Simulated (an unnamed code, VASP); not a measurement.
**GaP in two plane-wave programs**

Aim: how closely do two programs agree when they are given the same cell, functional and k mesh? The cell is taken from a series of runs on this material, whose earlier steps may have relaxed, scaled, displaced or heated it; both programs get it as it stands.

Program: the unnamed code. Level of theory: plane waves, with VASP 6.6.1 beside it; dielectric response at r2SCAN. Results are calculated unless marked as measured.

## (1) The starting structure

The structure is cubic, space group F-43m (No. 216). The conventional cell has a = 5.451 Å, b = 5.451 Å, c = 5.451 Å, α = 90.00°, β = 90.00°, γ = 90.00°. Ga has 4 P at 2.36 Å nearest. P has 4 Ga at 2.36 Å nearest. Farther neighbours are not listed.

Coordinates:

```
Ga P
1.0
     0.00000    2.72525    2.72525
     2.72525    0.00000    2.72525
     2.72525    2.72525    0.00000
Ga P
1 1
Direct
  0.00000 0.00000 0.00000
  0.75000 0.75000 0.75000
```

## (2) VASP: dielectric response, r2SCAN

The response to a field tests empty states and converges slowly with the mesh.

Lines of VASP's logs that name or quote its potential files are left out.

Input file INCAR:

```
SYSTEM = GaP
PREC = Accurate
ENCUT = 440
EDIFF = 1E-08
NELM = 120
ISMEAR = 0
SIGMA = 0.01
LREAL = .FALSE.
ALGO = Normal
METAGGA = R2SCAN
LASPH = .TRUE.
NBANDS = 15
LORBIT = 11
LWAVE = .FALSE.
LCHARG = .FALSE.
ISIF = 2
LCALCEPS = .TRUE.
LPEAD = .TRUE.
GGA_COMPAT = .FALSE.
EFERMI = MIDGAP
LMIXTAU = .TRUE.
KPAR = 2
```

Input file POSCAR:

```
GaP
1.0
    0.0000000000      2.7252500000      2.7252500000
    2.7252500000      0.0000000000      2.7252500000
    2.7252500000      2.7252500000      0.0000000000
Ga P
1 1
Direct
    0.0000000000      0.0000000000      0.0000000000
    0.7500000000      0.7500000000      0.7500000000
```

Input file KPOINTS:

```
Automatic mesh
0
Gamma
7 7 7
0 0 0
```

PAW data sets: Ga_d and P (PBE family, release 64).

The run is started by

```console
$ mpirun -np 2 vasp_std
```

Numbers of over 12 decimals in the logs are rounded to 6 here.

The log of the run:

```text
[banner, memory and clock lines left out]
running    2 mpi-ranks, on    1 nodes
 distrk:  each k-point on    1 cores,    2 groups
 distr:  one band on    1 cores,    1 groups

 POSCAR found type information on POSCAR GaP
 POSCAR found :  2 types and       2 ions
|                                                                             |
|               ----> ADVICE to this user running VASP <----                  |
|                                                                             |
|     You enforced a specific xc type in the INCAR file but a different       |
|     [... a line on the potential file left out ...]
|     I HOPE YOU KNOW WHAT YOU ARE DOING!                                     |
|                                                                             |

 LDA part: xc-table for (None), standard interpolation
 POSCAR, INCAR and KPOINTS ok, starting setup
 FFT: planning ... GRIDC
 FFT: planning ... GRID_SOFT
 FFT: planning ... GRID
 WAVECAR not read
 entering main loop
       N       E                     dE             d eps       ncg     rms          rms(c)
DAV:   1     0.620554200736E+02    0.62055E+02   -0.87434E+03   616   0.161E+03
DAV:   2    -0.178772378074E+02   -0.79933E+02   -0.76467E+02   656   0.296E+02
DAV:   3    -0.236418463350E+02   -0.57646E+01   -0.57395E+01   740   0.675E+01
DAV:   4    -0.237352194922E+02   -0.93373E-01   -0.93349E-01   726   0.910E+00
DAV:   5    -0.237370950527E+02   -0.18756E-02   -0.18755E-02   790   0.118E+00    0.483E+00
DAV:   6    -0.214173648960E+02    0.23197E+01   -0.62674E-01   760   0.164E+01    0.319E+00
DAV:   7    -0.215813564307E+02   -0.16399E+00   -0.37522E-01   733   0.669E+00    0.149E+00
DAV:   8    -0.214341609697E+02    0.14720E+00   -0.11155E-01   621   0.408E+00    0.101E+00
DAV:   9    -0.214370628482E+02   -0.29019E-02   -0.18916E-01   607   0.408E+00    0.261E-01
DAV:  10    -0.214519752603E+02   -0.14912E-01   -0.14961E-01   607   0.348E+00    0.120E-01
DAV:  11    -0.214577511789E+02   -0.57759E-02   -0.59408E-03   712   0.562E-01    0.508E-02
DAV:  12    -0.214570285332E+02    0.72265E-03   -0.47716E-04   733   0.180E-01    0.620E-02
DAV:  13    -0.214581226534E+02   -0.10941E-02   -0.82381E-04   614   0.297E-01    0.232E-02
DAV:  14    -0.214581420874E+02   -0.19434E-04   -0.26582E-05   817   0.434E-02    0.289E-02
[...]
DAV:  18    -0.214581591762E+02    0.13734E-05   -0.43303E-07   642   0.726E-03    0.725E-04
DAV:  19    -0.214581591906E+02   -0.14335E-07   -0.10534E-07   684   0.402E-03    0.780E-04
DAV:  20    -0.214581593119E+02   -0.12132E-06   -0.18295E-08   638   0.143E-03    0.149E-04
DAV:  21    -0.214581594137E+02   -0.10184E-06   -0.70359E-09   510   0.801E-04    0.101E-04
DAV:  22    -0.214581593412E+02    0.72512E-07   -0.18884E-09   363   0.461E-04    0.338E-05
DAV:  23    -0.214581593621E+02   -0.20866E-07   -0.76685E-10   328   0.257E-04    0.108E-05
DAV:  24    -0.214581593514E+02    0.10719E-07   -0.55757E-11   321   0.807E-05    0.874E-06
DAV:  25    -0.214581593515E+02   -0.10914E-09   -0.25580E-11   321   0.473E-05
|                                                                             |
|           W    W    AA    RRRRR   N    N  II  N    N   GGGG   !!!           |
|           W    W   A  A   R    R  NN   N  II  NN   N  G    G  !!!           |
|           W    W  A    A  R    R  N N  N  II  N N  N  G       !!!           |
|           W WW W  AAAAAA  RRRRR   N  N N  II  N  N N  G  GGG   !            |
|           WW  WW  A    A  R   R   N   NN  II  N   NN  G    G                |
|           W    W  A    A  R    R  N    N  II  N    N   GGGG   !!!           |
|                                                                             |
|     One or more components of EFIELD_PEAD are too large for comfort. In     |
|     all probability, you are too near to the onset of Zener tunneling.      |
|                                                                             |
|          e |E dot A_1| =  0.00000 > 1/10, E_g/N_1 =  0.02642                |
|          e |E dot A_2| =  0.02725 > 1/10, E_g/N_2 =  0.02642                |
|          e |E dot A_3| =  0.02725 > 1/10, E_g/N_3 =  0.02642                |
|                                                                             |
|     Possible SOLUTIONS:                                                     |
|      ) Choose a smaller electric field.                                     |
|      ) Use a less dense grid of k-points.                                   |
[...]
DMP:   3    -0.214581593573E+02    0.71850E-09   -0.25358E-11  1500   0.567E-11   0.175E-11
 final diagonalization occupied
 p_tot=( -0.682E+01 -0.682E+01 -0.682E+01 )
       N       E                     dE             d eps       ncg     rms          rms(c)
 p_tot=( -0.682E+01 -0.682E+01 -0.682E+01 )
dp_tot=(  0.000E+00  0.000E+00  0.000E+00 )  diag[e(oo)]=(    ---    1.00000    ---   )
SDA:   1    -0.214580609643E+02    0.98394E-04   -0.46051E-04  1500   0.115E-03   0.000E+00
 p_tot=( -0.682E+01 -0.682E+01 -0.682E+01 )
dp_tot=(  0.444E-05  0.461E-02  0.449E-05 )  diag[e(oo)]=(    ---    3.05852    ---   )
DMP:   2    -0.214580980433E+02   -0.37079E-04   -0.34239E-04  1500   0.492E-04   0.701E-04
 p_tot=( -0.682E+01 -0.681E+01 -0.682E+01 )
[...]
dp_tot=(  0.168E-04  0.182E-01  0.167E-04 )  diag[e(oo)]=(    ---    9.14781    ---   )
DMP:  14    -0.214581518411E+02   -0.18531E-07   -0.13806E-07  1500   0.183E-07   0.312E-07
 p_tot=( -0.682E+01 -0.680E+01 -0.682E+01 )
dp_tot=(  0.167E-04  0.182E-01  0.167E-04 )  diag[e(oo)]=(    ---    9.14048    ---   )
DMP:  15    -0.214581518517E+02   -0.10556E-07   -0.76417E-08  1500   0.100E-07   0.175E-07
 p_tot=( -0.682E+01 -0.680E+01 -0.682E+01 )
dp_tot=(  0.167E-04  0.182E-01  0.167E-04 )  diag[e(oo)]=(    ---    9.13545    ---   )
DMP:  16    -0.214581518576E+02   -0.59795E-08   -0.41062E-08  1500   0.512E-08   0.990E-08
 final diagonalization full
 p_tot=( -0.682E+01 -0.680E+01 -0.682E+01 )
dp_tot=(  0.167E-04  0.182E-01  0.167E-04 )  diag[e(oo)]=(    ---    9.13208    ---   )
|                                                                             |
|           W    W    AA    RRRRR   N    N  II  N    N   GGGG   !!!           |
|           W    W   A  A   R    R  NN   N  II  NN   N  G    G  !!!           |
|           W    W  A    A  R    R  N N  N  II  N N  N  G       !!!           |
|           W WW W  AAAAAA  RRRRR   N  N N  II  N  N N  G  GGG   !            |
|           WW  WW  A    A  R   R   N   NN  II  N   NN  G    G                |
|           W    W  A    A  R    R  N    N  II  N    N   GGGG   !!!           |
|                                                                             |
|     One or more components of EFIELD_PEAD are too large for comfort. In     |
|     all probability, you are too near to the onset of Zener tunneling.      |
|                                                                             |
|          e |E dot A_1| =  0.02725 > 1/10, E_g/N_1 =  0.02642                |
|          e |E dot A_2| =  0.02725 > 1/10, E_g/N_2 =  0.02642                |
|          e |E dot A_3| =  0.00000 > 1/10, E_g/N_3 =  0.02642                |
|                                                                             |
|     Possible SOLUTIONS:                                                     |
|      ) Choose a smaller electric field.                                     |
|      ) Use a less dense grid of k-points.                                   |
|                                                                             |

       N       E                     dE             d eps       ncg     rms          rms(c)
SDA:   1    -0.214581593069E+02   -0.74552E-05   -0.15420E-10  1500   0.385E-10   0.000E+00
DMP:   2    -0.214581593107E+02   -0.37744E-08   -0.26205E-11  1500   0.996E-11  -0.891E-11
 final diagonalization occupied
 p_tot=( -0.682E+01 -0.682E+01 -0.682E+01 )
       N       E                     dE             d eps       ncg     rms          rms(c)
 p_tot=( -0.682E+01 -0.682E+01 -0.682E+01 )
dp_tot=(  0.000E+00  0.000E+00  0.000E+00 )  diag[e(oo)]=(    ---      ---    1.00000 )
SDA:   1    -0.214580609707E+02    0.98336E-04   -0.46051E-04  1500   0.115E-03   0.000E+00
 p_tot=( -0.682E+01 -0.682E+01 -0.682E+01 )
dp_tot=(  0.424E-05  0.426E-05  0.461E-02 )  diag[e(oo)]=(    ---      ---    3.05852 )
DMP:   2    -0.214580979962E+02   -0.37026E-04   -0.34239E-04  1500   0.492E-04   0.701E-04
 p_tot=( -0.682E+01 -0.682E+01 -0.681E+01 )
dp_tot=(  0.979E-05  0.982E-05  0.980E-02 )  diag[e(oo)]=(    ---      ---    5.38149 )
DMP:   3    -0.214581229511E+02   -0.24955E-04   -0.17028E-04  1500   0.222E-04   0.392E-04
 p_tot=( -0.682E+01 -0.682E+01 -0.681E+01 )
dp_tot=(  0.139E-04  0.140E-04  0.135E-01 )  diag[e(oo)]=(    ---      ---    7.04940 )
DMP:   4    -0.214581357017E+02   -0.12751E-04   -0.10111E-04  1500   0.143E-04   0.212E-04
 p_tot=( -0.682E+01 -0.682E+01 -0.681E+01 )
dp_tot=(  0.160E-04  0.161E-04  0.156E-01 )  diag[e(oo)]=(    ---      ---    7.96526 )
DMP:   5    -0.214581435497E+02   -0.78480E-05   -0.58206E-05  1500   0.729E-05   0.140E-04
 p_tot=( -0.682E+01 -0.682E+01 -0.681E+01 )
dp_tot=(  0.166E-04  0.167E-04  0.166E-01 )  diag[e(oo)]=(    ---      ---    8.40713 )
DMP:   6    -0.214581479181E+02   -0.43685E-05   -0.27892E-05  1500   0.318E-05   0.730E-05
 p_tot=( -0.682E+01 -0.682E+01 -0.681E+01 )
dp_tot=(  0.167E-04  0.167E-04  0.171E-01 )  diag[e(oo)]=(    ---      ---    8.65162 )
DMP:   7    -0.214581499494E+02   -0.20312E-05   -0.12925E-05  1500   0.158E-05   0.318E-05
 p_tot=( -0.682E+01 -0.682E+01 -0.681E+01 )
dp_tot=(  0.168E-04  0.168E-04  0.175E-01 )  diag[e(oo)]=(    ---      ---    8.83517 )
DMP:   8    -0.214581508912E+02   -0.94180E-06   -0.64416E-06  1500   0.845E-06   0.147E-05
 p_tot=( -0.682E+01 -0.682E+01 -0.681E+01 )
dp_tot=(  0.169E-04  0.169E-04  0.179E-01 )  diag[e(oo)]=(    ---      ---    8.98364 )
DMP:   9    -0.214581513587E+02   -0.46756E-06   -0.31540E-06  1500   0.413E-06   0.723E-06
 p_tot=( -0.682E+01 -0.682E+01 -0.680E+01 )
dp_tot=(  0.170E-04  0.170E-04  0.181E-01 )  diag[e(oo)]=(    ---      ---    9.08616 )
DMP:  10    -0.214581515814E+02   -0.22264E-06   -0.14951E-06  1500   0.204E-06   0.327E-06
 p_tot=( -0.682E+01 -0.682E+01 -0.680E+01 )
dp_tot=(  0.170E-04  0.170E-04  0.182E-01 )  diag[e(oo)]=(    ---      ---    9.14005 )
DMP:  11    -0.214581516860E+02   -0.10468E-06   -0.78419E-07  1500   0.116E-06   0.154E-06
 p_tot=( -0.682E+01 -0.682E+01 -0.680E+01 )
dp_tot=(  0.169E-04  0.169E-04  0.182E-01 )  diag[e(oo)]=(    ---      ---    9.15756 )
DMP:  12    -0.214581517429E+02   -0.56844E-07   -0.45598E-07  1500   0.665E-07   0.913E-07
 p_tot=( -0.682E+01 -0.682E+01 -0.680E+01 )
dp_tot=(  0.168E-04  0.168E-04  0.182E-01 )  diag[e(oo)]=(    ---      ---    9.15576 )
DMP:  13    -0.214581517762E+02   -0.33303E-07   -0.25426E-07  1500   0.346E-07   0.557E-07
 p_tot=( -0.682E+01 -0.682E+01 -0.680E+01 )
dp_tot=(  0.167E-04  0.167E-04  0.182E-01 )  diag[e(oo)]=(    ---      ---    9.14784 )
DMP:  14    -0.214581517948E+02   -0.18591E-07   -0.13806E-07  1500   0.183E-07   0.312E-07
 p_tot=( -0.682E+01 -0.682E+01 -0.680E+01 )
dp_tot=(  0.167E-04  0.167E-04  0.182E-01 )  diag[e(oo)]=(    ---      ---    9.14050 )
DMP:  15    -0.214581518053E+02   -0.10516E-07   -0.76418E-08  1500   0.100E-07   0.175E-07
 p_tot=( -0.682E+01 -0.682E+01 -0.680E+01 )
dp_tot=(  0.166E-04  0.167E-04  0.182E-01 )  diag[e(oo)]=(    ---      ---    9.13547 )
DMP:  16    -0.214581518113E+02   -0.60550E-08   -0.41062E-08  1500   0.512E-08   0.990E-08
 final diagonalization full
 p_tot=( -0.682E+01 -0.682E+01 -0.680E+01 )
dp_tot=(  0.166E-04  0.167E-04  0.182E-01 )  diag[e(oo)]=(    ---      ---    9.13211 )
   1 F= -.21458152E+02 E0= -.21458152E+02  d E =0.000000E+00
```

OUTCAR, selected parts (step 2):

```text
ion  position               nearest neighbor table
   1  0.000  0.000  0.000-   2 2.36   2 2.36   2 2.36   2 2.36
   2  0.750  0.750  0.750-   1 2.36   1 2.36   1 2.36   1 2.36

  LATTYP: Found a face centered cubic cell.
 ALAT       =     5.4505000000

 Subroutine GETGRP returns: Found 24 space group operations
 (whereof 24 operations were pure point group operations)

The static configuration has the point symmetry T_d .

 Found     20 irreducible k-points:

   k-points           NKPTS =     20   k-points in BZ     NKDIM =     20   number of bands    NBANDS=     15

   dimension x,y,z NGX =    28 NGY =   28 NGZ =   28
   dimension x,y,z NGXF=    56 NGYF=   56 NGZF=   56

   ENCUT  =  440.0 eV  32.34 Ry    5.69 a.u.   6.59  6.59  6.59*2*pi/ulx,y,z

   NELECT =      18.0000    total number of electrons

 k-points in reciprocal lattice and weights: Automatic mesh
   0.00000000  0.00000000  0.00000000       0.003
   0.14285714  0.00000000  0.00000000       0.023
   0.28571429  0.00000000  0.00000000       0.023
   0.42857143  0.00000000  0.00000000       0.023
   0.14285714  0.14285714  0.00000000       0.017
   0.28571429  0.14285714  0.00000000       0.070
   0.42857143  0.14285714  0.00000000       0.070
  -0.42857143  0.14285714  0.00000000       0.070
  -0.28571429  0.14285714  0.00000000       0.070
[...]
-0.42857143  0.42857143  0.14285714       0.070
  -0.28571429  0.42857143  0.14285714       0.070

 average (electrostatic) potential at core
       1 -70.1849       2 -86.4489

            Ionic dipole moment: p[ion]=(    -6.81312    -6.81312    -6.81312 ) |e| Angst

 Total electronic dipole moment: p[elc]=(    -0.00982    -0.00982     0.00836 ) |e| Angst

 MACROSCOPIC STATIC DIELECTRIC TENSOR (including local field effects)
 ------------------------------------------------------
           9.132083    -0.000000    -0.000000
           0.000000     9.132083     0.000000
          -0.000000     0.000000     9.132083
 ------------------------------------------------------

 PIEZOELECTRIC TENSOR (including local field effects) (C/m^2)
          XX          YY          ZZ          XY          YZ          ZX
  --------------------------------------------------------------------------------
  x     0.00000     0.00000     0.00000    -0.00000     0.78991     0.00000
  y     0.00000     0.00000     0.00000     0.00000    -0.00000     0.78991
  z     0.00000     0.00000     0.00000     0.78991    -0.00000    -0.00000

 BORN EFFECTIVE CHARGES (including local field effects) (in |e|, cummulative output)
 ---------------------------------------------------------------------------------
 ion    1
    1     2.16018    -0.00000    -0.00000
    2     0.00000     2.16018     0.00000
    3    -0.00000     0.00000     2.16018
 ion    2
    1    -2.16018     0.00000     0.00000
    2     0.00000    -2.16018     0.00000
    3     0.00000    -0.00000    -2.16018

  Total       -0.0312534     -0.0312534     -0.0312534      0.0000000      0.0000000      0.0000000
  in kB       -1.2369685     -1.2369685     -1.2369685      0.0000000      0.0000000      0.0000000
  external PRESSURE =      -1.2369685 kB  Pullay stress =       0.0000000 kB

  energy-cutoff  :      440.00
  volume of cell :       40.48
      direct lattice vectors                 reciprocal lattice vectors
     0.000000000  2.725250000  2.725250000    -0.183469406  0.183469406  0.183469406
     2.725250000  0.000000000  2.725250000     0.183469406 -0.183469406  0.183469406
     2.725250000  2.725250000  0.000000000     0.183469406  0.183469406 -0.183469406

 POSITION                                       TOTAL-FORCE (eV/Angst)
 -----------------------------------------------------------------------------------
      0.00000      0.00000      0.00000         0.000000      0.000000     -0.000000
      4.08788      4.08788      4.08788        -0.000000     -0.000000      0.000000
 -----------------------------------------------------------------------------------
    total drift:                                0.000003      0.000003      0.000003
```

The log warns that the applied field is near the limit of Zener tunnelling for this mesh, so the response is less certain.

## A check: the field's strength, and how tightly its response was converged

The log of VASP's dielectric run in step 2 has this warning:

```text
 -----------------------------------------------------------------------------
|                                                                             |
|           W    W    AA    RRRRR   N    N  II  N    N   GGGG   !!!           |
|           W    W   A  A   R    R  NN   N  II  NN   N  G    G  !!!           |
|           W    W  A    A  R    R  N N  N  II  N N  N  G       !!!           |
|           W WW W  AAAAAA  RRRRR   N  N N  II  N  N N  G  GGG   !            |
|           WW  WW  A    A  R   R   N   NN  II  N   NN  G    G                |
|           W    W  A    A  R    R  N    N  II  N    N   GGGG   !!!           |
|                                                                             |
|     One or more components of EFIELD_PEAD are too large for comfort. In     |
|     all probability, you are too near to the onset of Zener tunneling.      |
|                                                                             |
|          e |E dot A_1| =  0.00000 > 1/10, E_g/N_1 =  0.02642                |
|          e |E dot A_2| =  0.02725 > 1/10, E_g/N_2 =  0.02642                |
|          e |E dot A_3| =  0.02725 > 1/10, E_g/N_3 =  0.02642                |
|                                                                             |
|     Possible SOLUTIONS:                                                     |
|      ) Choose a smaller electric field.                                     |
|      ) Use a less dense grid of k-points.                                   |
|                                                                             |
 -----------------------------------------------------------------------------
```

A finite field only has a stable state while its potential drop over the cells that the k mesh samples stays well below the gap. This field is past VASP's margin for that.

The rerun applies a weaker field. A weak field changes the energy so little that EDIFF has to be far tighter too. Changes to INCAR:

```diff
-EDIFF = 1E-08
+EDIFF = 1E-11
-NELM = 120
+NELM = 500
+EFIELD_PEAD = 0.002 0.002 0.002
```

VASP rounds the bands to 16 for these ranks. The runs side by side:

| run | field (eV/Å) | ε∞ xx | Born charge xx of the first Ga (e) | Born charge xx of the first P (e) |
| --- | --- | --- | --- | --- |
| first run | 0.01 | 9.132 | 2.160 | -2.160 |
| tighter thresholds | 0.01 | 9.124 | 2.161 | -2.161 |
| test | 0.004 | 9.124 | 2.161 | -2.161 |
| rerun | 0.002 | 9.123 | 2.161 | -2.161 |

The last two rows agree within 0.001 in ε∞ and 0.001 e, so these results are converged in this setting to about that. The warning on the field is gone from the rerun's log. The first run was on 2 MPI ranks of Intel Xeon 6975P-C (Granite Rapids), shared host. The new runs used another build of VASP 6.6.1, on 4 MPI ranks of AMD EPYC (Zen 3) in a virtual machine, shared host.

ε∞ xx goes from 9.132 to 9.123 (-0.1 %) and the Born charge xx of the first Ga goes from 2.160 to 2.161 e (0.0 %). The second row already has most of that change, so it comes mainly from how the first run was converged. The piezoelectric tensor changes by up to 4.5 % of its largest element. The other numbers above are still those of the first settings.

(Part 1 of 2 ends here.)

[Lines on the potential files, build, host, timing and source positions are cut from VASP's logs without a mark.]

[Logs are printed without paths, hosts, clocks, repeated set-up lines and the standing remarks that a program may print on its own settings, such as how far it seeks lower states.]

[Hosts, paths, dates, database ids (printed as entryN), source tags and the programs' standing remarks are cut or masked in the printed files.]
